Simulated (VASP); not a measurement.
The system is MgO.

```
CELL_PARAMETERS angstrom
2.93802 0.00000 0.00000
-1.46901 2.54440 0.00000
0.00000 0.00000 2.67968
ATOMIC_POSITIONS crystal
Mg 0.67787 0.76419 0.00000
O 0.33333 0.66667 0.50000
```

This cell differs from its parent crystal: atom 1 (Mg) moved by (-0.600, -0.600) A along x and y.

Base run:

```yaml
Program: VASP 6.6.1
Functional: PBE
Potentials_or_basis: VASP PAW PBE potentials, release 64 (Mg, O)
Cutoff: 520 eV
k_mesh: 9 × 9 × 8
Occupations: gaussian, width 0.05 eV
Spin: no spin polarisation
```

Its results: band gap on the k mesh 2.52 eV, indirect (least direct gap 2.96 eV); pressure 69.2 GPa; largest force 9.500 eV/Å.

**Question.** The run is repeated on the same cell with these changes: potentials or basis from VASP PAW PBE potentials, release 64 (Mg, O) to VASP PAW PBE potentials, release 64 (Mg_sv, O); cutoff from 520 eV to 600 eV; further incar settings from ALGO = Normal; EDIFF = 1e-06; NBANDS = 11 to ALGO = Normal; EDIFF = 1e-06; NBANDS = 15; valence electrons from 8 to 16. What comes out?

**Answer.** Band gap on the k mesh 2.53 eV, indirect (least direct gap 2.97 eV); pressure 67.5 GPa; largest force 9.311 eV/Å.

Caveats: forces of over 1 eV/Å act on the atoms, so gaps and moduli don't describe the material at rest; the cutoff is under 1.25 times the usual one of these potentials, so pressure, stress and relaxed cells hold a basis-set (Pulay) error (some runs).

A k mesh can miss the band edges.

A closer look at the VASP input:

There is a fault in the input of one of the VASP runs behind these results (MgO, PBE, 9×9×8 mesh, Mg_sv). ENCUT = 600 eV leaves little margin over the default cutoff (ENMAX) of the Mg_sv potential. An incomplete basis shows most in the stress, where it acts as a false pressure (Pulay stress), and so also in a relaxed cell. The usual choice for stresses is about 1.3 times the largest ENMAX.

So the calculation was run again with this line in the INCAR, all else as before:

```
ENCUT = 650
```

|  | first run | second run |
| --- | --- | --- |
| pressure (GPa) | 67.53 | 67.08 |
| gap on the k mesh (eV) | 2.53 | 2.53 |
| largest force on an atom (eV/Å) | 9.311 | 9.301 |

With the change the pressure falls by 0.45 GPa. As far as this setting goes, the second run's values are the better ones. The other settings and the input cell are as before, and weren't tested.

Both runs used VASP 6.6.1, the later one in a build with local bug fixes that don't change this comparison. The second took 34 s on one core of an Intel Xeon 6975P-C, on a shared host.

The runs were launched with:

```sh
mpirun -np 1 vasp_std > vasp.out
```
